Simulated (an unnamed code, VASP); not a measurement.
# TiO2 (Rutile) in two plane-wave programs, part 2 of 2

One calculation is typed for both programs; each brings its own data sets and cutoff. How far apart do they land?

VASP 6.6.1 and the unnamed code.

So far: The starting structure; VASP: G0W0 gap, PBE.

### 3. The unnamed code: G0W0 gap, PBE

Level of this step: the unnamed code beside VASP: G0W0 on Kohn-Sham DFT, plane waves, PBE, G0W0 (unnamed code).

The unnamed code runs on its default PAW (the set named soft_2) files.

The same cell, functional and mesh now go to the unnamed code, which takes its cutoff from its data sets.

Contents of input.yaml:

```yaml
crystal:
  lattice:
    - [4.5458109698, 0.0, 0.0]
    - [0.0, 4.5458109698, 0.0]
    - [0.0, 0.0, 2.9275252302]
  atoms:
    - { symbol: Ti, position: [0.5, 0.5, 0.5] }
    - { symbol: Ti, position: [0.0, 0.0, 0.0] }
    - { symbol: O, position: [0.8040255103, 0.1959744897, 0.5] }
    - { symbol: O, position: [0.6959744897, 0.6959744897, 0.0] }
    - { symbol: O, position: [0.1959744897, 0.8040255103, 0.5] }
    - { symbol: O, position: [0.3040255103, 0.3040255103, 0.0] }
hamiltonian:
  xc: pbe
  pseudopotentials: { kind: paw }
kpoints:
  mp_grid: { grid: [4, 4, 4] }
scf:
  occupations: { method: fixed }
gw:
  n_empty_bands: 168
  ecut_chi: 120.0
  qp_bands: [v2, c2]
  qp_kpoints: band_edges
  screening: { model: contour_deformation }
```

Started as:

```
$ dft run input.yaml --threads 4 --pin off --max-ram 9216MiB --backend cpu --events-out ev --progress --plain --runs-dir out
```

Numbers of over 12 decimals in the logs are rounded to 6 here.

The log of the run:

```text
Engine: dft, aarch64-unknown-linux-gnu
Pseudopotentials: kind: paw
Pseudopotential: Ti, paw, valence charge 12, recommended cutoff 420 eV (normal), Ti.paw
Pseudopotential: O, paw, valence charge 6, recommended cutoff 420 eV (normal), O.paw
Functional definition: PBE
  parameter kappa = 0.804
  parameter beta = 0.066725
  exchange = pbe_x(kappa = kappa, mu = beta*pi^2/3)
  correlation = pbe_c(beta = beta)
Crystal: 6 atoms, lattice volume = 60.496 Å³
Basis set: ecut = 420 eV, 1169 PW (Γ)
Bands: 30, of which v1, the nominal top of the filled ones, is band 24 counted from 1 (23 counted from 0)
Symmetry: 16 space group operations
Space group: P42/mnm (ITA 136), of the structure as read, at distance tolerance 3.9e-5 Å
k-points: 18 of 64
Non-local potential: Ti, projectors of the file, l = 0: 3, l = 1: 2, l = 2: 3, l = 3: 1
Non-local potential: O, projectors of the file, l = 0: 2, l = 1: 2, l = 2: 1
PAW form: soft (Blöchl's): semilocal exchange-correlation on the pseudo side does not see the compensation charge
PAW one-centre angular grid: Ti, 590 points (default); XC on 64 Gauss nodes
PAW one-centre angular grid: O, 110 points (default); XC on 64 Gauss nodes
Initial density: superposition of atomic densities (neutral atoms: chi_scale 0, normalization atom), corrected by the library's trained network
Initial wavefunctions: pseudopotential atomic-orbital guess
Functional: x = pbe(κ = 0.804, μ = 0.219515), c = pbe(β = 0.066725)
SCF iter   1: F=—  HF=-7277.158565 eV  |F-HF|=—  |Δ(HF+E_count)|=         —  Δρ=2.01e-3  dr2=1.10e-3  ethr=1.77e-3  ⟨swp⟩=3.8  Hψ=2010  notcnv=0  defer=43
preconditioner: auto → Resta (q_TF=auto, 2.625 Å⁻¹)  ε∞=8.9  [insulator: Δε(μ)=1.918 eV  Ē_g=9.624 eV  n_scr=18 (ndim 8)  ℏωp=27.0 eV  f_vac=0.015  ε∞_Penn≈8.9]
SCF iter   2: F=—  HF=-7277.159317 eV  |F-HF|=—  |Δ(HF+E_count)|=   7.51e-4  Δρ=1.12e-3  dr2=3.51e-4  ethr=2.29e-6  ⟨swp⟩=2.4  Hψ=984  notcnv=0  defer=72
SCF iter   3: F=—  HF=-7277.159735 eV  |F-HF|=—  |Δ(HF+E_count)|=   4.18e-4  Δρ=6.37e-4  dr2=2.24e-4  ethr=7.31e-7  ⟨swp⟩=2.1  Hψ=859  notcnv=0  defer=72
SCF iter   4: F=—  HF=-7277.159747 eV  |F-HF|=—  |Δ(HF+E_count)|=   1.19e-5  Δρ=1.12e-4  dr2=7.17e-6  ethr=4.67e-7  ⟨swp⟩=2.1  Hψ=714  notcnv=0  defer=31
SCF iter   5: F=—  HF=-7277.159751 eV  |F-HF|=—  |Δ(HF+E_count)|=   3.93e-6  Δρ=3.46e-5  dr2=6.16e-7  ethr=1.49e-8  ⟨swp⟩=2.0  Hψ=793  notcnv=0  defer=29
SCF iter   6: F=-7277.159751 eV  HF=-7277.159751 eV  |F-HF|=6.74e-8  |Δ(HF+E_count)|=   1.56e-7  Δρ=1.15e-5  dr2=8.25e-8  ethr=2.08e-10  ⟨swp⟩=7.8  Hψ=1692  notcnv=0
SCF 1 converged in 6 iterations: F = -7277.159751 eV  dr2 = 8.25e-8
  greatest PAW one-centre occupation: 0.999 electrons in one spin orbital (limit 2), on the Ti atom at site 1 (counted from 0), in its partial waves of l = 0
NSCF: frozen V_eff on 18 k-points
G₀W₀ screening: q 1/18
G₀W₀ screening: q 2/18 (q-point 5)
G₀W₀ screening: q 3/18 (q-point 11)
G₀W₀ screening: q 4/18 (q-point 14)
G₀W₀ screening: q 5/18 (q-point 4)
G₀W₀ screening: q 6/18
G₀W₀ screening: q 7/18 (q-point 8)
G₀W₀ screening: q 8/18 (q-point 10)
G₀W₀ screening: q 9/18 (q-point 12)
G₀W₀ screening: q 10/18 (q-point 13)
G₀W₀ screening: q 11/18 (q-point 15)
G₀W₀ screening: q 12/18 (q-point 2)
G₀W₀ screening: q 13/18 (q-point 7)
G₀W₀ screening: q 14/18 (q-point 9)
G₀W₀ screening: q 15/18 (q-point 17)
G₀W₀ screening: q 16/18 (q-point 3)
G₀W₀ screening: q 17/18 (q-point 16)
G₀W₀ screening: q 18/18
G₀W₀ self-energy: k 1/14
G₀W₀ self-energy: k 2/14
G₀W₀ self-energy: k 3/14
G₀W₀ self-energy: k 4/14
G₀W₀ self-energy: k 5/14
G₀W₀ self-energy: k 6/14
G₀W₀ self-energy: k 7/14
G₀W₀ self-energy: k 8/14
G₀W₀ self-energy: k 9/14
G₀W₀ self-energy: k 10/14
G₀W₀ self-energy: k 11/14
G₀W₀ self-energy: k 12/14
G₀W₀ self-energy: k 13/14
G₀W₀ self-energy: k 14/14
SCF converged after 6 iterations
Free energy (F): -7277.159751 eV
Harris-Foulkes:  -7277.159751 eV  (|F-HF|=6.74e-8)
Internal energy: -7277.159751 eV  (E = F + TS)
E sigma→0 (E₀):  -7277.159751 eV
Fermi energy:    9.623377 eV
--- Per-component energies (eV) ---
  E_band       = -369.250398
  E_kinetic    = 1252.309300
  E_local      = -3032.150427  (includes V_loc(G=0)·N_el)
  E_nonlocal   = 196.734203
  E_hartree    = 1158.193291
  E_xc         = -494.058720
  E_vxc        = -625.861723  (∫ρ·V_xc dr)
  E_paw        = -2722.763894  (= ΣΔE_a)
  E_vpaw       = -476.672308  (= ΣTr[D̂ρ^β])
  E_aug_tail   = 0.010283  (compensation charges beyond the density's cutoff)
  E_ewald      = -3635.433788
  E_smearing   = -0.000000  (= −TS)
  E_closure    = 0.000000  (closes the sum)
  Σ components = -7277.159751   (vs F -7277.159751, Δ=0.00e0)
--- Band table (eV; the first three rows and the last of 18) ---
  k-point 0: bands = [... 20 lower, 8.9182, 9.1622, 9.1622, 9.6234, 11.5531, 11.8609, 12.1076, 12.2206, ... 2 higher]
  k-point 1: bands = [... 20 lower, 7.8113, 8.1003, 8.1003, 9.1119, 11.9417, 12.2721, 12.5707, 12.8765, ... 2 higher]
  k-point 2: bands = [... 20 lower, 7.1209, 7.1209, 8.1746, 8.1746, 12.7273, 12.7273, 12.9402, 12.9402, ... 2 higher]
  k-point 17: bands = [... 20 lower, 8.2632, 8.2632, 8.9512, 8.9512, 12.3246, 12.3246, 12.9500, 12.9500, ... 2 higher]
--- G₀W₀: contour deformation, 7 samples at zero and on the imaginary axis and 1 off it, 64 q-points, 168 empty bands' worth ---
  eigenvalues of the whole cell's RPA ε∞ on this k-mesh (on a slab, of 1 + 4πα/V) = 7.2584, 7.2584, 8.9134; static W/v taken at q = 0 is 0.123443
  bands read: the sum over 192 bands ends inside a degenerate multiplet in 1 slot, whose members it reads at an even weight; the widest, k=1: bands 192 to 193 (counted from 1) at 1/2 each
  gw.qp_kpoints: band_edges: 14 of 18 stored k-points solved, in 1 pass; an edge of the gap read off the rows below is read off those points alone
    valence top: of the k-points left out ik 7 came nearest to being solved in a further pass, in band 24 (counted from 1, as in the quasiparticle table): it holds the edge there only if its correction is more favourable than any solved in that band by at least 0.876 eV; those differ by 0.137 eV
    conduction bottom: of the k-points left out ik 5 came nearest to being solved in a further pass, in band 26 (counted from 1, as in the quasiparticle table): it holds the edge there only if its correction is more favourable than any solved in that band by at least 0.558 eV; those differ by 0.158 eV
    ik  band        ε_KS         Σx   Σc(E_QP)       V_xc       Z   E_QP_lin       E_QP  E_QP is
     0    23      9.1622   -26.3203     4.5386   -21.6677  0.7228     9.0481     9.0483  root
     0    24      9.6234   -26.2272     4.7226   -21.4051  0.7117     9.5236     9.5238  root
     0    25     11.5531   -13.3850    -6.9825   -21.7073  0.7239    12.9352    12.8930  root
     0    26     11.8609   -13.4389    -6.6609   -21.3452  0.7251    13.1424    13.1063  root
     1    23      8.1003   -25.4800     4.1991   -21.1671  0.7189     7.9861     7.9864  root
     1    24      9.1119   -25.5442     4.8329   -20.5466  0.7072     8.9466     8.9472  root
     1    25     11.9417   -13.5066    -7.1535   -21.9292  0.7121    13.2518    13.2108  root
     1    26     12.2721   -14.0199    -7.1402   -22.5337  0.7160    13.6948    13.6457  root
     2    23      8.1746   -25.9007     4.9871   -20.6776  0.7046     7.9372     7.9385  root
     2    24      8.1746   -25.9007     4.9871   -20.6776  0.7046     7.9372     7.9385  root
     2    25     12.7273   -14.6275    -7.0253   -22.8903  0.6929    14.0132    13.9648  root
     2    26     12.7273   -14.6275    -7.0253   -22.8903  0.6929    14.0132    13.9648  root
     3    23      8.7694   -25.7317     4.5846   -21.0222  0.7114     8.6443     8.6446  root
     3    24      9.3799   -26.0474     4.8030   -21.1103  0.7103     9.2454     9.2458  root
     3    25     11.8672   -13.7533    -6.8721   -21.9264  0.7181    13.2110    13.1683  root
     3    26     12.2037   -13.6711    -6.7538   -21.6440  0.7143    13.4618    13.4227  root
     4    23      8.2564   -25.0771     4.4989   -20.4306  0.7038     8.1083     8.1088  root
     4    24      9.0630   -25.7881     4.8760   -20.7466  0.7076     8.8968     8.8974  root
     4    25     11.8944   -13.3676    -7.0900   -21.7274  0.7157    13.2044    13.1642  root
     4    26     12.6228   -14.3123    -7.2002   -22.8534  0.7053    14.0165    13.9637  root
     6    23      8.8479   -25.6428     4.8824   -20.5796  0.7052     8.6664     8.6671  root
     6    24      8.8479   -25.6428     4.8824   -20.5796  0.7052     8.6664     8.6671  root
     6    25     12.2614   -13.8307    -6.9494   -22.0408  0.7099    13.5664    13.5220  root
     6    26     12.2614   -13.8307    -6.9494   -22.0408  0.7099    13.5664    13.5220  root
[...]
15    23      8.5397   -26.2807     4.6264   -21.4758  0.7234     8.3605     8.3611  root
    15    24      8.5397   -26.2807     4.6264   -21.4758  0.7234     8.3605     8.3611  root
    15    25     11.5955   -13.5919    -6.8105   -21.7295  0.7260    12.9629    12.9226  root
    15    26     11.5955   -13.5919    -6.8105   -21.7295  0.7260    12.9629    12.9226  root
    17    23      8.9512   -26.3629     4.7671   -21.4319  0.7167     8.7867     8.7872  root
    17    24      8.9512   -26.3629     4.7671   -21.4319  0.7167     8.7867     8.7872  root
    17    25     12.3246   -13.8756    -6.8925   -21.9836  0.7060    13.5806    13.5401  root
    17    26     12.3246   -13.8756    -6.8925   -21.9836  0.7060    13.5806    13.5401  root
```

Run time: 39 s. Hardware: 4 threads of Arm Neoverse V2, shared host; peak memory 0.55 GiB.

In the SCF lines HF is the Harris–Foulkes energy and dr2 the Hartree energy of the density residual, in eV; the loop may stop once dr2 is under the threshold and the program's other checks hold. Hψ counts applications of the Hamiltonian.

### 4. Differences

Known differences besides the potentials themselves: the two programs' PAW sets differ in cores and partial waves; the cutoff is 420 eV in the unnamed code and 440 eV in VASP; the unnamed code integrates over frequency by contour deformation, VASP on a grid of NOMEGA points. Total energies have different zeros and are not compared.

Compared:

| quantity | unnamed code | VASP | difference |
| --- | --- | --- | --- |
| G0W0 gap on the mesh (eV) | 3.34 | 3.51 | -0.17 |
| PBE gap under it (eV) | 1.93 | 1.92 | +0.01 |

### 5. Other set-ups

Further runs change the set-up of one program: the unnamed code's method, potentials or start, or VASP's data sets, cutoff or form of LDA. The table gives the unnamed code less VASP for each quantity, since a change that brings one quantity closer may part another.

| run | G0W0 gap on the mesh (eV) | PBE gap under it (eV) |
| --- | --- | --- |
| as above | -0.17 | 0.011 |
| unnamed code's larger PAW set (cutoff 910 eV) | -0.17 | 0.0033 |
| norm-conserving potentials (cutoff 1240 eV) | -0.15 | 0.011 |

Wall times of the further runs, in the table's order: the unnamed code 63 s and the unnamed code 90 s, on 4 threads of Arm Neoverse V2, shared host.

### 6. Outcome

* difference in G0W0 gap on the mesh (G0W0 gap, PBE): -0.17 eV

**Reading.** The difference in G0W0 gap on the mesh is -0.17 eV (G0W0 gap, PBE), beyond the 0.15 eV picked in this series as the mark of a large difference. G0W0 gap, PBE, the unnamed code's larger PAW set (cutoff 910 eV): the difference in PBE gap under it goes from 0.011 to 0.0033 eV. How closely two codes agree says nothing of how well the functional describes the real material.

### Rerun on a finer frequency grid

The run discussed here is shown in an earlier part, not in this one.

One setting of VASP's G0W0 run needs a second look, although the log doesn't warn of it: the frequency grid. The input set NOMEGA = 48 and nothing else about the grid, which reaches 407 eV with a spacing of 0.72 eV near 10 eV. A coarse grid also brings a wide broadening, because the default CSHIFT goes as OMEGAMAX/NOMEGA, and that shifts the quasiparticle levels.

The cure is more frequencies, with the end of the grid's dense part (OMEGAMAX) set by hand. CSHIFT is fixed as well, or the broadening would change with every grid. After a fresh ground state and empty bands, the GW step runs with these changes:

```diff
-NOMEGA = 48
+NOMEGA = 384
+MAXMEM = 1400
+OMEGAMAX = 30
+CSHIFT = 0.2
```

MAXMEM only caps each rank's memory. One finer run alone wouldn't show convergence, so it is part of a series:

| run | NOMEGA | OMEGAMAX (eV) | CSHIFT (eV) | spacing near 10 eV (eV) | gap (eV) |
| --- | --- | --- | --- | --- | --- |
| first run | 48 | default | default | 0.72 | 3.512 |
| the same again | 48 | default | default | 0.72 | 3.512 |
| test | 192 | 30 | 0.4 | 0.31 | 3.312 |
| test | 192 | 30 | 0.2 | 0.31 | 3.290 |
| rerun | 384 | 30 | 0.2 | 0.15 | 3.291 |

Doubling the grid from 192 to 384 points moves the gap by 1 meV. Halving the broadening from 0.4 to 0.2 eV moves it by 22 meV. So the frequency integration is now good to about 0.02 eV. The first run was on 8 MPI ranks of Intel Xeon 6975P-C (Granite Rapids), shared host. The new runs used another build of VASP 6.6.1, on 8 MPI ranks of AMD EPYC (Zen 4) in a virtual machine, shared host.

The quasiparticle gap on this mesh is 3.29 eV, not 3.51 eV: the first grid put it 0.22 eV (7 %) too high. The GW correction to the starting gap is +1.37 eV in place of +1.59 eV. Any other number that rests on VASP's first quasiparticle levels is still that of the coarse grid. The reruns keep the bands, response cutoff and k mesh of the first, so they say nothing about convergence in those.

Beside the unnamed code, whose run is unchanged:

| quantity (eV) | unnamed code | VASP, first | VASP, rerun | difference, first | difference, rerun |
| --- | --- | --- | --- | --- | --- |
| G0W0 gap | 3.34 | 3.51 | 3.29 | -0.17 | +0.05 |

The two programs' G0W0 gaps were 0.17 eV apart, and now are 0.05 eV apart. Most of the first difference came from VASP's frequency grid.

[Lines on the potential files, build, host, timing and source positions are cut from VASP's logs without a mark.]

[Logs are printed without paths, hosts, clocks, repeated set-up lines and the standing remarks that a program may print on its own settings, such as how far it seeks lower states.]

[Hosts, paths, dates, database ids (printed as entryN), source tags and the programs' standing remarks are cut or masked in the printed files.]
